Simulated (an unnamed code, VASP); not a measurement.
# Cross-check of WS2 between VASP and the unnamed code, part 2 of 3

Wanted: the spread between two codes on one cell, functional and k mesh. The cell is taken from a series of runs on this material, whose earlier steps may have relaxed, scaled, displaced or heated it; both programs get it as it stands.

VASP 6.6.1 and the unnamed code.

So far: Set-up; the unnamed code: zone-centre phonons, PBEsol, pair 1.

### Step 3. VASP: zone-centre phonons, PBEsol, pair 1

Level of this step: PBEsol, no spin polarisation; plane waves and PAW (W, S) (VASP).

The same cell, functional and mesh now go to VASP, with its own data sets.

Lines of VASP's logs that name or quote its potential files are left out.

Contents of INCAR:

```
SYSTEM = WS2
PREC = Accurate
ENCUT = 600
EDIFF = 1E-08
NELM = 120
ISMEAR = 0
SIGMA = 0.01
LREAL = .FALSE.
ALGO = Normal
GGA = PS
NBANDS = 15
LASPH = .TRUE.
LORBIT = 11
LWAVE = .FALSE.
LCHARG = .FALSE.
ISIF = 2
LDIPOL = .TRUE.
IDIPOL = 3
DIPOL = 0.5 0.5 0.333
LVHAR = .TRUE.
IBRION = 8
GGA_COMPAT = .FALSE.
EFERMI = MIDGAP
NELMDL = -8
KPAR = 2
```

Contents of POSCAR:

```
WS2
1.0
    3.2402221064      0.0000000000      0.0000000000
   -1.6201110532      2.7243831631      0.0000000000
    0.0000000000      0.0000000000     30.0000000000
W S
1 2
Direct
    0.3321088567      0.6642177132      0.3333333333
    0.6672789050      0.3345578099      0.3849914168
    0.6672789050      0.3345578099      0.2816752498
```

Contents of KPOINTS:

```
Automatic mesh
0
Gamma
12 12 1
0 0 0
```

Potentials, in the order of the species: W and S (PBE family, release 64).

Started as:

```
$ mpirun -np 2 vasp_std
```

Numbers of over 12 decimals in the logs are rounded to 6 here.

What it wrote:

```text
[banner, memory and clock lines left out]
running    2 mpi-ranks, on    1 nodes
 distrk:  each k-point on    1 cores,    2 groups
 distr:  one band on    1 cores,    1 groups

 POSCAR found type information on POSCAR W S
 POSCAR found :  2 types and       3 ions
|                                                                             |
|               ----> ADVICE to this user running VASP <----                  |
|                                                                             |
|     You enforced a specific xc type in the INCAR file but a different       |
|     [... a line on the potential file left out ...]
|     I HOPE YOU KNOW WHAT YOU ARE DOING!                                     |
|                                                                             |

 LDA part: xc-table for (Slater+PW92), standard interpolation
 POSCAR, INCAR and KPOINTS ok, starting setup
 FFT: planning ... GRIDC
 FFT: planning ... GRID_SOFT
 FFT: planning ... GRID
 WAVECAR not read
 entering main loop
       N       E                     dE             d eps       ncg     rms          rms(c)
DAV:   1     0.144846200163E+03    0.14485E+03   -0.60275E+03  1290   0.938E+02
DAV:   2    -0.706741030495E+01   -0.15191E+03   -0.14068E+03  2166   0.167E+02
DAV:   3    -0.262413727680E+02   -0.19174E+02   -0.19008E+02  1829   0.747E+01
DAV:   4    -0.266610745823E+02   -0.41970E+00   -0.41697E+00  1711   0.138E+01
DAV:   5    -0.266720218078E+02   -0.10947E-01   -0.10940E-01  1733   0.214E+00
DAV:   6    -0.266724837710E+02   -0.46196E-03   -0.46194E-03  1795   0.447E-01
DAV:   7    -0.266725021094E+02   -0.18338E-04   -0.18337E-04  1819   0.828E-02
DAV:   8    -0.266725030646E+02   -0.95528E-06   -0.95522E-06  1872   0.183E-02    0.280E+01
DAV:   9    -0.254894387329E+02    0.11831E+01   -0.32023E+00  1942   0.128E+01    0.121E+01
DAV:  10    -0.253438843953E+02    0.14555E+00   -0.10031E+00  1689   0.800E+00    0.587E+00
DAV:  11    -0.252749537838E+02    0.68931E-01   -0.14553E-01  1682   0.328E+00    0.919E-01
DAV:  12    -0.252735003191E+02    0.14535E-02   -0.26205E-02  1843   0.111E+00    0.445E-01
DAV:  13    -0.252718699994E+02    0.16303E-02   -0.65274E-03  1780   0.581E-01    0.166E-01
DAV:  14    -0.252718084228E+02    0.61577E-04   -0.52668E-04  1766   0.187E-01    0.576E-02
[...]
DAV:  23    -0.252720899817E+02   -0.76269E-05   -0.20380E-07  1675   0.134E-03    0.320E-04
DAV:  24    -0.252720934936E+02   -0.35119E-05   -0.94835E-08  1695   0.794E-04    0.264E-04
DAV:  25    -0.252720953948E+02   -0.19012E-05   -0.38843E-08  1539   0.484E-04    0.108E-04
DAV:  26    -0.252720959488E+02   -0.55401E-06   -0.45798E-09  1513   0.203E-04    0.114E-04
DAV:  27    -0.252720962294E+02   -0.28057E-06   -0.15016E-09  1297   0.155E-04    0.516E-05
DAV:  28    -0.252720962813E+02   -0.51897E-07    0.51741E-10  1422   0.691E-05    0.313E-05
DAV:  29    -0.252720963068E+02   -0.25558E-07    0.68865E-10  1142   0.463E-05    0.121E-05
DAV:  30    -0.252720963159E+02   -0.90342E-08    0.79624E-10  1303   0.273E-05
   1 F= -.25272096E+02 E0= -.25272096E+02  d E =0.000000E+00
 Linear response reoptimize wavefunctions to high precision
DAV:   1    -0.252720963172E+02   -0.13408E-08    0.84181E-10  1261   0.119E-05
DAV:   2    -0.252720963173E+02   -0.53660E-10    0.84612E-10  1401   0.507E-06
 Linear response DOF=           6
 Linear response progress:
  Degree of freedom:   1/  6
       N       E                     dE             d eps       ncg     rms          rms(c)
RMM:   1    -0.113553659736E+00   -0.11355E+00   -0.10403E-01  4249   0.178E+00
RMM:   2    -0.108633291678E+00    0.49204E-02   -0.34620E-03  3532   0.369E-01    0.189E-01
RMM:   3    -0.108069746926E+00    0.56354E-03   -0.33736E-04  3517   0.100E-01    0.113E-01
RMM:   4    -0.107895869763E+00    0.17388E-03   -0.39387E-04  3453   0.117E-01    0.145E-02
RMM:   5    -0.107930095695E+00   -0.34226E-04   -0.63404E-06  3832   0.169E-02    0.377E-03
RMM:   6    -0.107938440243E+00   -0.83445E-05   -0.28140E-07  3828   0.324E-03    0.618E-04
RMM:   7    -0.107936412786E+00    0.20275E-05   -0.70533E-08  3999   0.814E-04    0.215E-04
[...]
RMM:   9    -0.107935155204E+00    0.28040E-06   -0.30816E-08  4080   0.110E-04    0.296E-05
RMM:  10    -0.107935166563E+00   -0.11359E-07    0.14965E-08  3974   0.714E-05    0.482E-06
RMM:  11    -0.107935185631E+00   -0.19068E-07    0.11559E-09  4228   0.459E-05    0.240E-06
RMM:  12    -0.107935195150E+00   -0.95188E-08   -0.11239E-08  4106   0.411E-05    0.661E-07
 first order change of Fermi-energy   0.57583E-03
 force on displaced ion       1 direction 1 : -21.122  -0.011   0.000
 Linear response progress:
  Degree of freedom:   2/  6
       N       E                     dE             d eps       ncg     rms          rms(c)
RMM:   1    -0.114100557855E+00   -0.11410E+00   -0.10532E-01  2431   0.179E+00
RMM:   2    -0.109241318741E+00    0.48592E-02   -0.34476E-03  2037   0.368E-01    0.193E-01
RMM:   3    -0.108617360649E+00    0.62396E-03   -0.37563E-04  2021   0.105E-01    0.115E-01
RMM:   4    -0.108412977218E+00    0.20438E-03   -0.44368E-04  2044   0.123E-01    0.155E-02
RMM:   5    -0.108447373678E+00   -0.34396E-04   -0.72253E-06  2273   0.179E-02    0.514E-03
RMM:   6    -0.108455100726E+00   -0.77270E-05   -0.45988E-07  2251   0.379E-03    0.122E-03
[...]
RMM:  15    -0.143504676432E+00    0.27654E-06   -0.50902E-07  2404   0.182E-04    0.120E-04
RMM:  16    -0.143502626855E+00    0.20496E-05   -0.74168E-08  2606   0.272E-04    0.627E-05
RMM:  17    -0.143502420994E+00    0.20586E-06   -0.92652E-08  2465   0.681E-05    0.462E-05
RMM:  18    -0.143501580707E+00    0.84029E-06   -0.21769E-08  2523   0.934E-05    0.118E-05
RMM:  19    -0.143501514419E+00    0.66288E-07    0.20733E-08  2455   0.506E-05    0.918E-06
RMM:  20    -0.143501434541E+00    0.79877E-07    0.23238E-09  2480   0.497E-05    0.646E-06
RMM:  21    -0.143501437923E+00   -0.33813E-08    0.12106E-08  2327   0.388E-05    0.422E-06
 first order change of Fermi-energy   0.21557E+00
 force on displaced ion       1 direction 3 :  -0.000   0.000 -29.151
 Linear response progress:
  Degree of freedom:   4/  6
       N       E                     dE             d eps       ncg     rms          rms(c)
RMM:   1    -0.945012887129E-01   -0.94501E-01    0.88431E-03  5353   0.209E+00
RMM:   2    -0.931916964230E-01    0.13096E-02   -0.23264E-03  3594   0.386E-01    0.131E-01
RMM:   3    -0.933864415522E-01   -0.19475E-03   -0.12034E-04  3656   0.701E-02    0.757E-02
RMM:   4    -0.936610992177E-01   -0.27466E-03   -0.76679E-05  3782   0.463E-02    0.141E-02
RMM:   5    -0.936029756788E-01    0.58124E-04   -0.37484E-06  3975   0.112E-02    0.518E-03
RMM:   6    -0.935811344402E-01    0.21841E-04   -0.39951E-07  3969   0.338E-03    0.244E-03
RMM:   7    -0.935909105456E-01   -0.97761E-05   -0.12384E-07  3914   0.144E-03    0.546E-04
RMM:   8    -0.935897468970E-01    0.11636E-05   -0.99013E-08  4095   0.374E-04    0.144E-04
RMM:   9    -0.935892126721E-01    0.53422E-06   -0.12943E-07  4174   0.149E-04    0.781E-05
RMM:  10    -0.935891264784E-01    0.86194E-07   -0.52548E-08  4178   0.990E-05    0.155E-05
RMM:  11    -0.935891611774E-01   -0.34699E-07   -0.23069E-08  4345   0.834E-05    0.381E-06
RMM:  12    -0.935891585260E-01    0.26514E-08   -0.44364E-08  4226   0.794E-05    0.800E-07
 first order change of Fermi-energy  -0.33629E-03
 force on displaced ion       2 direction 1 : -10.270  -0.001  -0.000
 Linear response progress:
  Degree of freedom:   5/  6
       N       E                     dE             d eps       ncg     rms          rms(c)
RMM:   1    -0.937893389509E-01   -0.93789E-01    0.30962E-03  3065   0.208E+00
RMM:   2    -0.921422335640E-01    0.16471E-02   -0.24153E-03  2091   0.388E-01    0.130E-01
RMM:   3    -0.923296903343E-01   -0.18746E-03   -0.11376E-04  2107   0.693E-02    0.755E-02
[... 13 lines left out ...]
RMM:  17    -0.925279537796E-01   -0.14659E-08   -0.12295E-07  2229   0.872E-05    0.319E-07
RMM:  18    -0.925279532841E-01    0.49546E-09   -0.12452E-07  2106   0.868E-05    0.227E-07
RMM:  19    -0.925279527032E-01    0.58090E-09   -0.12770E-07  2078   0.867E-05    0.684E-08
 first order change of Fermi-energy   0.10880E-01
 force on displaced ion       2 direction 2 :   0.000 -10.672  -0.506
 Linear response progress:
  Degree of freedom:   6/  6
       N       E                     dE             d eps       ncg     rms          rms(c)
RMM:   1    -0.191198290841E+00   -0.19120E+00   -0.11156E-01  3648   0.249E+00
RMM:   2    -0.151949851440E+00    0.39248E-01   -0.15592E-02  2179   0.813E-01    0.388E-01
RMM:   3    -0.147299591199E+00    0.46503E-02   -0.13549E-02  2317   0.433E-01    0.286E-01
[... 3 lines left out ...]
RMM:   7    -0.147165017425E+00   -0.70410E-04   -0.29519E-06  2198   0.864E-03    0.519E-03
RMM:   8    -0.147222490667E+00   -0.57473E-04   -0.90856E-07  2206   0.431E-03    0.255E-03
RMM:   9    -0.147275197537E+00   -0.52707E-04   -0.14093E-06  2234   0.421E-03    0.162E-03
RMM:  10    -0.147340552330E+00   -0.65355E-04   -0.16908E-06  2364   0.424E-03    0.966E-04
RMM:  11    -0.147365673439E+00   -0.25121E-04   -0.74196E-07  2485   0.245E-03    0.313E-04
RMM:  12    -0.147371208558E+00   -0.55351E-05   -0.23668E-07  2451   0.126E-03    0.180E-04
RMM:  13    -0.147375705221E+00   -0.44967E-05    0.50750E-07  2484   0.113E-03    0.157E-04
RMM:  14    -0.147373546279E+00    0.21589E-05    0.45420E-07  2525   0.566E-04    0.687E-05
[...]
RMM:  19    -0.147369530170E+00    0.15235E-06   -0.64119E-08  2393   0.844E-05    0.396E-06
RMM:  20    -0.147369516183E+00    0.13987E-07    0.15333E-08  2311   0.733E-05    0.139E-06
RMM:  21    -0.147369568001E+00   -0.51818E-07   -0.12028E-08  2296   0.727E-05    0.139E-06
RMM:  22    -0.147369602504E+00   -0.34503E-07    0.55252E-09  2222   0.693E-05    0.953E-07
RMM:  23    -0.147369696657E+00   -0.94153E-07   -0.12411E-08  2278   0.696E-05    0.589E-07
RMM:  24    -0.147369721098E+00   -0.24441E-07   -0.15844E-08  2010   0.683E-05    0.391E-07
RMM:  25    -0.147369753680E+00   -0.32582E-07   -0.70187E-09  2233   0.688E-05    0.118E-07
RMM:  26    -0.147369756978E+00   -0.32984E-08   -0.42687E-09  1990   0.682E-05    0.810E-08
 first order change of Fermi-energy   0.51585E+00
 force on displaced ion       2 direction 3 :  -0.000  -0.509 -20.248
 Linear response finished
```

From OUTCAR (step 3):

```text
ion  position               nearest neighbor table
   1  0.332  0.664  0.333-   3 2.40   2 2.40   3 2.42   2 2.42   3 2.42   2 2.42
   2  0.667  0.335  0.385-   1 2.40   1 2.42   1 2.42
   3  0.667  0.335  0.282-   1 2.40   1 2.42   1 2.42

  LATTYP: Found a base centered orthorhombic cell.
 ALAT       =     3.2402221064
 B/A-ratio  =     1.6816027258
 C/A-ratio  =     9.2586245680

 Subroutine GETGRP returns: Found  4 space group operations
 (whereof  2 operations were pure point group operations)

The static configuration has the point symmetry C_1h.
 The point group associated with its full space group is C_2v.

 Found     43 irreducible k-points:

   k-points           NKPTS =     43   k-points in BZ     NKDIM =     43   number of bands    NBANDS=     15

   dimension x,y,z NGX =    28 NGY =   28 NGZ =  240
   dimension x,y,z NGXF=    56 NGYF=   56 NGZF=  480

   ENCUT  =  600.0 eV  44.10 Ry    6.64 a.u.   6.47  6.33 59.92*2*pi/ulx,y,z

   NELECT =      18.0000    total number of electrons

 k-points in reciprocal lattice and weights: Automatic mesh
   0.00000000  0.00000000  0.00000000       0.007
   0.08333333  0.00000000  0.00000000       0.028
   0.16666667  0.00000000  0.00000000       0.028
   0.25000000  0.00000000  0.00000000       0.028
   0.33333333  0.00000000  0.00000000       0.028
   0.41666667  0.00000000  0.00000000       0.028
   0.50000000  0.00000000  0.00000000       0.014
   0.00000000  0.08333333  0.00000000       0.014
   0.08333333  0.08333333  0.00000000       0.028
[...]
0.16666667  0.41666667  0.00000000       0.014
   0.00000000  0.50000000  0.00000000       0.007

 dipolmoment           0.000000      0.000000      0.000000 electrons x Angstroem

 average (electrostatic) potential at core
       1 -48.8176       2 -94.8781       3 -94.8781

  Total       -2.4220871     -0.6887294     -0.0988115      0.0000000      0.0000000      0.0000000
  in kB      -14.6533228     -4.1667266     -0.5977974      0.0000000      0.0000000      0.0000000
  external PRESSURE =      -6.4726156 kB  Pullay stress =       0.0000000 kB

  energy-cutoff  :      600.00
  volume of cell :      264.83
      direct lattice vectors                 reciprocal lattice vectors
     3.240222106  0.000000000  0.000000000     0.308620819  0.183527782  0.000000000
    -1.620111053  2.724383163  0.000000000     0.000000000  0.367055565  0.000000000
     0.000000000  0.000000000 30.000000000     0.000000000  0.000000000  0.033333333

 POSITION                                       TOTAL-FORCE (eV/Angst)
 -----------------------------------------------------------------------------------
      0.00000      1.80958     10.00000         0.000000     -0.002477      0.000000
      1.62011      0.91146     11.54974        -0.000000      0.001238     -0.029252
      1.62011      0.91146      8.45026        -0.000000      0.001238      0.029252
 -----------------------------------------------------------------------------------
    total drift:                               -0.000000     -0.000005      0.000002

 Eigenvectors and eigenvalues of the dynamical matrix
 ----------------------------------------------------

   1 f  =   13.823472 THz    86.855438 2PiTHz  461.101403 cm-1    57.169262 meV
             X         Y         Z           dx          dy          dz
      0.000000  1.809584 10.000000     0.000000   -0.000000   -0.453608
      1.620111  0.911464 11.549743    -0.000000    0.031239    0.629400
      1.620111  0.911464  8.450257    -0.000000   -0.031239    0.629400

   2 f  =   12.555010 THz    78.885457 2PiTHz  418.790071 cm-1    51.923328 meV
             X         Y         Z           dx          dy          dz
      0.000000  1.809584 10.000000     0.000000   -0.045514    0.000000
      1.620111  0.911464 11.549743    -0.000000    0.054652    0.704257
      1.620111  0.911464  8.450257    -0.000000    0.054652   -0.704257

   3 f  =   10.633786 THz    66.814047 2PiTHz  354.704917 cm-1    43.977785 meV
             X         Y         Z           dx          dy          dz
      0.000000  1.809584 10.000000     0.000000   -0.506532   -0.000000
      1.620111  0.911464 11.549743    -0.000000    0.606374   -0.063424
      1.620111  0.911464  8.450257    -0.000000    0.606374    0.063424

   4 f  =   10.420121 THz    65.471548 2PiTHz  347.577809 cm-1    43.094137 meV
             X         Y         Z           dx          dy          dz
      0.000000  1.809584 10.000000     0.508530    0.000000    0.000000
      1.620111  0.911464 11.549743    -0.608850   -0.000000   -0.000000
      1.620111  0.911464  8.450257    -0.608850   -0.000000    0.000000

   5 f  =    8.852634 THz    55.622737 2PiTHz  295.292070 cm-1    36.611534 meV
             X         Y         Z           dx          dy          dz
      0.000000  1.809584 10.000000    -0.000000   -0.000000   -0.016832
      1.620111  0.911464 11.549743     0.000000   -0.706412    0.028996
      1.620111  0.911464  8.450257    -0.000000    0.706412    0.028996

   6 f  =    8.720406 THz    54.791924 2PiTHz  290.881421 cm-1    36.064684 meV
             X         Y         Z           dx          dy          dz
      0.000000  1.809584 10.000000    -0.000000   -0.000000   -0.000000
      1.620111  0.911464 11.549743    -0.707107   -0.000000    0.000000
      1.620111  0.911464  8.450257     0.707107    0.000000   -0.000000

   7 f/i=    0.000152 THz     0.000957 2PiTHz    0.005082 cm-1     0.000630 meV
             X         Y         Z           dx          dy          dz
      0.000000  1.809584 10.000000     0.861044   -0.000000   -0.000000
      1.620111  0.911464 11.549743     0.359585   -0.000000    0.000000
      1.620111  0.911464  8.450257     0.359585   -0.000000   -0.000000

   8 f/i=    0.001537 THz     0.009660 2PiTHz    0.051284 cm-1     0.006358 meV
             X         Y         Z           dx          dy          dz
      0.000000  1.809584 10.000000     0.000000    0.861019   -0.000000
      1.620111  0.911464 11.549743     0.000000    0.359615   -0.000085
      1.620111  0.911464  8.450257     0.000000    0.359615    0.000085

   9 f/i=    0.861727 THz     5.414389 2PiTHz   28.744109 cm-1     3.563814 meV
             X         Y         Z           dx          dy          dz
      0.000000  1.809584 10.000000     0.000000    0.000000    0.891042
      1.620111  0.911464 11.549743     0.000000    0.002559    0.320960
      1.620111  0.911464  8.450257     0.000000   -0.002559    0.320960

 ELASTIC MODULI CONTR FROM IONIC RELAXATION (kBar)
 Direction    XX          YY          ZZ          XY          YZ          ZX
 --------------------------------------------------------------------------------
 XX         -96.6352    -65.1335   -222.2718      0.0000     -0.0000      0.0000
 YY         -65.1335    -92.5195   -212.4897      0.0000      0.0000     -0.0000
 ZZ        -222.2718   -212.4897   -592.0462      0.0000     -0.0000     -0.0000
 XY           0.0000      0.0000      0.0000     -4.7852      0.0000      0.0000
 YZ          -0.0000     -0.0000     -0.0000      0.0000   -311.6626      0.0000
 ZX           0.0000     -0.0000     -0.0000      0.0000      0.0000   -267.2805
 --------------------------------------------------------------------------------

 vacuum level on the upper side and lower side of the slab         2.297         2.297
```

This run has no spin polarisation, so a moment on W, if there is one, isn't seen. The gap is read on the k-mesh alone, so it is an upper bound where the band edges lie off the mesh. Energies printed during the response cycles are not total energies of the cell. The PAW data sets were made with PBE, which is usual practice but a small mismatch for other functionals. The data set W keeps the semicore shell frozen, which is cheaper and a little less accurate.

### Step 4. Differences

Known differences besides the potentials themselves: fixed occupations in the unnamed code, narrow Gaussian smearing in VASP; the unnamed code cuts the interaction across the vacuum, VASP repeats the sheet with a dipole correction (LDIPOL); the data sets hold 26 valence electrons in the unnamed code (on its PAW soft_1 files) and 18 in VASP; the cutoff is 420 eV in the unnamed code and 600 eV in VASP; the unnamed code makes its cores anew for this functional, VASP keeps those of its PBE data sets. Total energies have different zeros and are not compared.

The two programs side by side:

```tsv
quantity	unnamed code	VASP	difference
frequency 9 of the sorted lists (cm⁻¹)	430.6	461.1	-30.5
```

That frequency is where the two lists differ most. Here are all the zone-centre modes by rising frequency (cm⁻¹; imaginary ones negative). Three are rigid translations and should lie at zero:

```tsv
program	modes
unnamed code	0.0, 0.0, 0.0, 289.0, 293.3, 345.5, 352.6, 414.2, 430.6
VASP	-28.7, -0.1, 0.0, 290.9, 295.3, 347.6, 354.7, 418.8, 461.1
```

Not compared: the zone-centre modes one by one (VASP has an acoustic mode far from zero). Where the cell holds vacuum, a pressure given here is an average over it and none of the material.

### Correction: the dipole correction in a response run

The input of VASP's phonon run in step 3 combines linear response (IBRION = 8) with the dipole correction (LDIPOL). VASP doesn't warn of that, but in this version the combination can spoil the modes that move atoms along the normal. The modes show it: a free slab can be moved in any direction at no cost, so three of them must be zero, yet only two lie within 10 cm⁻¹ of zero.

The rerun leaves the dipole correction out. Changes to INCAR:

```diff
-LDIPOL = .TRUE.
-IDIPOL = 3
-DIPOL = 0.5 0.5 0.333
-LVHAR = .TRUE.
-KPAR = 2
+KPAR = 16
```

KPAR shares the k points among the ranks. The runs of the test:

| run | LDIPOL |
| --- | --- |
| first run | on |
| rerun | off |
| finite displacements | on |

The modes in cm⁻¹, with imaginary ones negative and each column sorted, so that a row need not be the same vibration throughout:

| no. | first run | rerun | finite displacements | unnamed code, unchanged |
| --- | --- | --- | --- | --- |
| 1 | -28.7 | -0.1 | 0.0 | 0.0 |
| 2 | -0.1 | 0.0 | 0.0 | 0.0 |
| 3 | 0.0 | 0.0 | 0.0 | 0.0 |
| 4 | 290.9 | 290.9 | 290.9 | 289.0 |
| 5 | 295.3 | 295.2 | 295.2 | 293.3 |
| 6 | 347.6 | 347.6 | 347.5 | 345.5 |
| 7 | 354.7 | 354.7 | 354.7 | 352.6 |
| 8 | 418.8 | 418.2 | 418.2 | 414.2 |
| 9 | 461.1 | 432.6 | 432.6 | 430.6 |

Finite displacements (IBRION = 6) are an independent check, and do work with the dipole correction. Row by row, the rerun and that check differ by at most 0.1 cm⁻¹. The first run was on 2 MPI ranks of Intel Xeon Platinum 8259CL at 2.50GHz (Skylake/Cascade Lake), shared host. The new runs used another build of VASP 6.6.1, on 16 MPI ranks of AMD EPYC (Zen 4) in a virtual machine, shared host.

Row by row, the first run and the rerun differ most at no. 1 (-28.7 against -0.1 cm⁻¹) and no. 9 (461.1 against 432.6 cm⁻¹). Row by row, the rerun and the unnamed code differ by at most 4.0 cm⁻¹. The new values replace the first ones. The other numbers above are still those of the first settings.

(Continued in part 3 of 3.)

[Lines on the potential files, build, host, timing and source positions are cut from VASP's logs without a mark.]

[Logs are printed without paths, hosts, clocks, repeated set-up lines and the standing remarks that a program may print on its own settings, such as how far it seeks lower states.]

[Hosts, paths, dates, database ids (printed as entryN), source tags and the programs' standing remarks are cut or masked in the printed files.]

[VASP runs that did not converge can be left out without a line of their own.]
